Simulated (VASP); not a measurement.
# Cd2TeS (P-4m2) in VASP: G0W0 quasiparticle levels with PBE

Aim: the G0W0 quasiparticle levels of Cd2TeS with PBE.

All numbers are computed with VASP 6.6.1; they aren't measurements. Logs are shortened: lines on timing, memory, paths and dates and some standing lists are left out, and cuts for length are marked.

## (1) The cell of the first run

Symmetry: P-4m2, No. 115, tetragonal system. The conventional cell has a = 4.408 Å, b = 4.408 Å, c = 6.182 Å, α = 90.00°, β = 90.00°, γ = 90.00°. Within 3.4 Å of S (site symmetry -4m2) lie 4 Cd at 2.59 Å. Cd (site symmetry 2mm) has 2 S at 2.59 Å and 2 Te at 2.80 Å within 3.4 Å. Within 3.7 Å of Te (site symmetry -4m2) lie 4 Cd at 2.80 Å.

## (2) G0W0 quasiparticle levels, PBE

POSCAR reads:

```
Cd2TeS
1.0
    4.4080207364      0.0000000000      0.0000000000
    0.0000000000      4.4080207364      0.0000000000
    0.0000000000      0.0000000000      6.1822293531
S Cd Te
1 2 1
Direct
    0.0000000000      0.0000000000      0.0000000000
    0.0000000000      0.5000000000      0.7800194872
    0.5000000000      0.0000000000      0.2199805128
    0.5000000000      0.5000000000      0.5000000000
```

INCAR.step1 reads:

```
  PREC = Accurate
  ENCUT = 500
  EDIFF = 1E-8
  ISMEAR = 0
  SIGMA = 0.01
  LREAL = F
  LASPH = T
  NELM = 80
  ALGO = Normal
  LWAVE = T
  LCHARG = F
  GGA = PE
```

INCAR.step2 reads:

```
  PREC = Accurate
  ENCUT = 500
  EDIFF = 1E-8
  ISMEAR = 0
  SIGMA = 0.01
  LREAL = F
  LASPH = T
  NELM = 1
  ALGO = Exact
  LWAVE = T
  LCHARG = F
  GGA = PE
  NBANDS = 213
  LOPTICS = T
  ISTART = 1
```

INCAR.step3 reads:

```
  PREC = Accurate
  ENCUT = 500
  EDIFF = 1E-8
  ISMEAR = 0
  SIGMA = 0.01
  LREAL = F
  LASPH = T
  ALGO = EVGW0
  LWAVE = F
  LCHARG = F
  GGA = PE
  NELMGW = 1
  NBANDS = 213
  ENCUTGW = 80.0
  NOMEGA = 48
  PRECFOCK = Fast
  ISTART = 1
  NBANDSGW = 26
```

KPOINTS reads:

```
regular mesh
0
Gamma
  4 4 2
```

Potentials or basis: VASP PAW PBE potentials, release 64 (S_GW, Cd_GW, Te_GW).

Run with:

```console
> cat potpaw_PBE.64/S_GW/POTCAR potpaw_PBE.64/Cd_GW/POTCAR potpaw_PBE.64/Te_GW/POTCAR > POTCAR
> cp INCAR.step1 INCAR
> mpirun -np 1 vasp_std > vasp.out
> cp INCAR.step2 INCAR
> mpirun -np 1 vasp_std > vasp.out
> cp INCAR.step3 INCAR
> mpirun -np 1 vasp_std > vasp.out
```

OUTCAR:

```text
PREC = Accurate
   ENCUT = 500
   EDIFF = 1E-8
   ISMEAR = 0
   LREAL = F
   LASPH = T
   GGA = PE
   NELMGW = 1
   ENCUTGW = 80.0
   PRECFOCK = Fast
   ISTART = 1

 ion  position               nearest neighbor table
   1  0.000  0.000  0.000-   2 2.59   3 2.59   2 2.59   3 2.59
   2  0.000  0.500  0.780-   1 2.59   1 2.59   4 2.80   4 2.80
   3  0.500  0.000  0.220-   1 2.59   1 2.59   4 2.80   4 2.80
   4  0.500  0.500  0.500-   2 2.80   3 2.80   3 2.80   2 2.80

  LATTYP: Found a simple tetragonal cell.
 ALAT       =     4.4080207364
 C/A-ratio  =     1.4024955241

  Lattice vectors:

 A1 = (   4.4080207364,   0.0000000000,   0.0000000000)
 A2 = (   0.0000000000,   4.4080207364,   0.0000000000)
 A3 = (   0.0000000000,   0.0000000000,   6.1822293531)

Analysis of symmetry for initial positions (statically):
=====================================================================
 Subroutine PRICEL returns:
 Original cell was already a primitive cell.

 Routine SETGRP: Setting up the symmetry group for a
 simple tetragonal supercell.

 Subroutine GETGRP returns: Found  8 space group operations
 (whereof  8 operations were pure point group operations)
 out of a pool of 16 trial point group operations.

The static configuration has the point symmetry D_2d.

Analysis of symmetry for dynamics (positions and initial velocities):
=====================================================================
 Subroutine PRICEL returns:
 Original cell was already a primitive cell.

 Routine SETGRP: Setting up the symmetry group for a
 simple tetragonal supercell.

 Subroutine GETGRP returns: Found  8 space group operations
 (whereof  8 operations were pure point group operations)
 out of a pool of 16 trial point group operations.

The dynamic configuration has the point symmetry D_2d.

 Subroutine INISYM returns: Found  8 space group operations
 (whereof  8 operations are pure point group operations),
 and found     1 'primitive' translations

----------------------------------------------------------------------------------------

                                     Primitive cell

  volume of cell :     120.1247

  direct lattice vectors                    reciprocal lattice vectors
     4.408020736  0.000000000  0.000000000     0.226859187  0.000000000  0.000000000
[... 45 lines left out ...]
 Following reciprocal coordinates:
            Coordinates               Weight
  0.000000  0.000000  0.000000      1.000000
  0.250000  0.000000  0.000000      4.000000
  0.500000  0.000000  0.000000      2.000000
  0.250000  0.250000  0.000000      4.000000
  0.500000  0.250000  0.000000      4.000000
  0.500000  0.500000  0.000000      1.000000
  0.000000  0.000000  0.500000      1.000000
  0.250000  0.000000  0.500000      4.000000
  0.500000  0.000000  0.500000      2.000000
  0.250000  0.250000  0.500000      4.000000
  0.500000  0.250000  0.500000      4.000000
  0.500000  0.500000  0.500000      1.000000
   k-points           NKPTS =     12   k-points in BZ     NKDIM =     32   number of bands    NBANDS=    213
   number of dos      NEDOS =    301   number of ions     NIONS =      4
   total plane-waves  NPLWV =  49152
   dimension x,y,z NGX =    32 NGY =   32 NGZ =   48
   dimension x,y,z NGXF=    64 NGYF=   64 NGZF=   96
   ions per type =               1   2   1
   NGX,Y,Z   is equivalent  to a cutoff of  12.07, 12.07, 12.91 a.u.
   NGXF,Y,Z  is equivalent  to a cutoff of  24.14, 24.14, 25.82 a.u.
 SYSTEM =  unknown system
   PREC   = accura    normal or accurate (medium, high low for compatibility)
   ISTART =      1    job   : 0-new  1-cont  2-samecut
   ICHARG =      0    charge: 1-file 2-atom 10-const
   ISPIN  =      1    spin polarized calculation?
   LNONCOLLINEAR =      F non collinear calculations
   LSORBIT =      F    spin-orbit coupling
   LASPH  =      T    aspherical Exc in radial PAW
   ENCUT  =  500.0 eV  36.75 Ry    6.06 a.u.   8.04  8.04 11.27*2*pi/ulx,y,z
   NELM   =     60;   NELMIN=  2; NELMDL=  0     # of ELM steps
   EDIFF  = 0.1E-07   stopping-criterion for ELM
   LREAL  =      F    real-space projection
   EDIFFG = 0.1E-06   stopping-criterion for IOM
   NSW    =      0    number of steps for IOM
   IBRION =     -1    ionic relax: 0-MD 1-quasi-New 2-CG
   NFREE  =      0    steps in history (QN), initial steepest desc. (CG)
   ISIF   =      0    stress and relaxation
   ISYM   =      3    0-nonsym 1-usesym 2-fastsym
   POTIM  = 0.5000    time-step for ionic-motion
   TEBEG  =    0.0;   TEEND  =   0.0 temperature during run
   PSTRESS=    0.0 pullay stress
   NELECT =      36.0000    total number of electrons
   NUPDOWN=      -1.0000    fix difference up-down
   EMIN   =  10.00;   EMAX   =-10.00  energy-range for DOS
   EFERMI =   0.00;   METHOD = LEGACY
   ISMEAR =     0;   SIGMA  =   0.01  broadening in eV -4-tet -1-fermi 0-gaus
   EFERMI_NEDOS =   21; number of points for ismear=-14 and -15
   IALGO  =     38    algorithm
   IMIX   =      4    mixing-type and parameters
     AMIX     =   0.40;   BMIX     =  1.00
     AMIX_MAG =   1.60;   BMIX_MAG =  1.00
  volume/ion in A,a.u.               =      30.03       202.66
  Fermi-wavevector in a.u.,A,eV,Ry     =   1.095548  2.070286 16.330068  1.200226
  Thomas-Fermi vector in A             =   2.231874
   LORBIT       =      0    0 simple, 1 ext, 2 COOP (PROOUT), +10 PAW based schemes
   GGA     = PE    functional components
   LHFCALC =     T    Hartree Fock is set to
   PRECFOCK=fast      Normal, Fast or Accurate (Low or Medium for compatibility)
   ENCUT4O =  -1.0   cutoff for four orbital integrals eV
   NKREDX  =     1    reduce k-point grid by
   NKREDY  =     1    reduce k-point grid by
   NKREDZ  =     1    reduce k-point grid by
   AEXX    =    1.0000 exact exchange contribution
   HFSCREEN=    0.0000 screening length (either q_TF or 0.3 A-1)
   HFSCREENC=   0.0000 screening length for correlation (either q_TF or 0.3 A-1)
   ENCUTFOCK=  -1.0 apply spherical cutoff to Coloumb kernel
   IVDW    =     0    specifies the selected vdW correction
   LEPSILON=     F    determine dielectric tensor
   LRPA    =     F    only Hartree local field effects (RPA)
   LRPAFORCE           =     F    calculate RPA forces
   ENCUTGW             =  80.0    cutoff for response function in eV
   ENCUTGWSOFT         =  64.0    soft cutoff for Coulomb kernel in GW response function in eV
   ENCUTLF             =  -1.0    cutoff for local field effects
   NELMGW              =     1    number of iterations in solving QP/BSE equation
   NELMHF              =     1    number of iterations in the inner HF iteration
   NKREDLFX            =     1    NKREDLFY  =   1   NKREDLFZ  =   1
 non-spin polarized calculation
 Gauss-broadening in eV      SIGMA  =   0.01
  energy-cutoff  :      500.00
  volume of cell :      120.12
 maximum number of plane-waves:      3080
  NGX = 18; NGY = 18; NGZ = 28
   NGX = 17   NGY = 17   NGZ = 23
 maximum number of plane-waves:       205
 NGX is ok and might be reduce to    14

 QP shifts <psi_nk| G(iteration)W_0 |psi_nk>: iteration 1
 for sc-GW calculations column KS-energies equals QP-energies in previous step
 and V_xc(KS)=  KS-energies - (<T + V_ion + V_H > + <T+V_H+V_ion>^1  + <V_x>^1)

 k-point   1 :       0.0000    0.0000    0.0000
  band No.  KS-energies  QP-energies   sigma(KS)   V_xc(KS)     V^pw_x(r,r')   Z            occupation Imag(sigma)

      1      -9.3962      -9.5121     -13.4070     -13.2137     -20.9781       0.5997       2.0000       1.0655
      2      -7.7094      -8.0871     -12.1162     -11.5243     -17.8984       0.6380       2.0000       0.9390
      3      -5.1636      -6.8409     -17.7096     -15.2174     -22.9587       0.6730       2.0000       0.3624
      4      -5.1636      -6.8409     -17.7096     -15.2174     -22.9587       0.6730       2.0000       0.3624
      5      -5.1451      -6.8173     -17.7174     -15.2319     -22.9825       0.6728       2.0000       0.3646
      6      -4.9955      -6.7257     -17.7133     -15.1602     -22.8449       0.6777       2.0000       0.3359
[... 348 lines left out ...]
     25      10.2439      10.3174      -8.2292      -8.3297      -3.8617       0.7315       0.0000      -0.1207
     26      10.2439      10.3174      -8.2292      -8.3297      -3.8617       0.7315       0.0000      -0.1207
```

OUTCAR.step1:

```text
PREC = Accurate
   ENCUT = 500
   EDIFF = 1E-8
   ISMEAR = 0
   LREAL = F
[... 513 lines left out ...]
      0.00000      0.00000      0.00000        -0.000000     -0.000000      0.000000
      0.00000      2.20401      4.82226         0.000000     -0.000000     -0.024309
      2.20401      0.00000      1.35997         0.000000     -0.000000      0.024309
      2.20401      2.20401      3.09111         0.000000      0.000000      0.000000
 -----------------------------------------------------------------------------------
    total drift:                                0.000000      0.000000      0.000000

  FREE ENERGIE OF THE ION-ELECTRON SYSTEM (eV)
  ---------------------------------------------------
  free  energy   TOTEN  =       -10.8116859874 eV

  energy  without entropy=      -10.8116859874  energy(sigma->0) =      -10.81168599
```

It took 51 min on 1 thread of Intel Xeon 8259CL, shared host; peak memory 2.6 GiB.

What came out:

| Quantity | Value |
| --- | --- |
| Quasiparticle gap | 1.04 eV |
| Least direct quasiparticle gap | 1.04 eV |
| Band gap of the starting levels on the mesh | 0.49 eV |
| Least direct gap of the starting levels on the mesh | 0.49 eV |

Caveat: the k points lie up to 0.51 Å⁻¹ apart; screening cutoff and mesh are small and nothing is extrapolated, so the quasiparticle values aren't converged; spin-orbit coupling is left out, which moves the levels of the heavy elements.

Follow-up:

The output of the VASP run above holds a warning:

```
Automatic setting of frequency mesh for GW failed. Frequency mesh
properly not suitable for determining QP energies. Consider
increasing number of kpoints.
```

The frequency grid, with NOMEGA = 48 and OMEGAMAX left to VASP, is too coarse for a Kohn–Sham gap of 0.49 eV. The warning speaks of k-points, but it appears when OMEGAMAX/NOMEGA is more than about half the Kohn–Sham gap, and a denser frequency grid ends it on the same k mesh.

The run was repeated with these lines in the INCAR, and nothing else changed:

```
NOMEGA = 144
OMEGAMAX = 30
```

The warning no longer appears. A third run, with NOMEGA = 240, tests whether that is enough.

|  | first run | second run | third run |
| --- | --- | --- | --- |
| quasiparticle gap (eV) | 1.04 | 1.05 | 1.02 |

Here the coarse grid did little harm: the three gaps lie within 0.03 eV. That could only be known by checking. The k mesh, the bands and the response cutoff are unchanged, so this says nothing about their convergence.

All runs used VASP 6.6.1, the later ones in a build with local bug fixes that don't change this comparison. The second took 28 min on one core of an Intel Xeon Platinum 8375C, on a shared host.
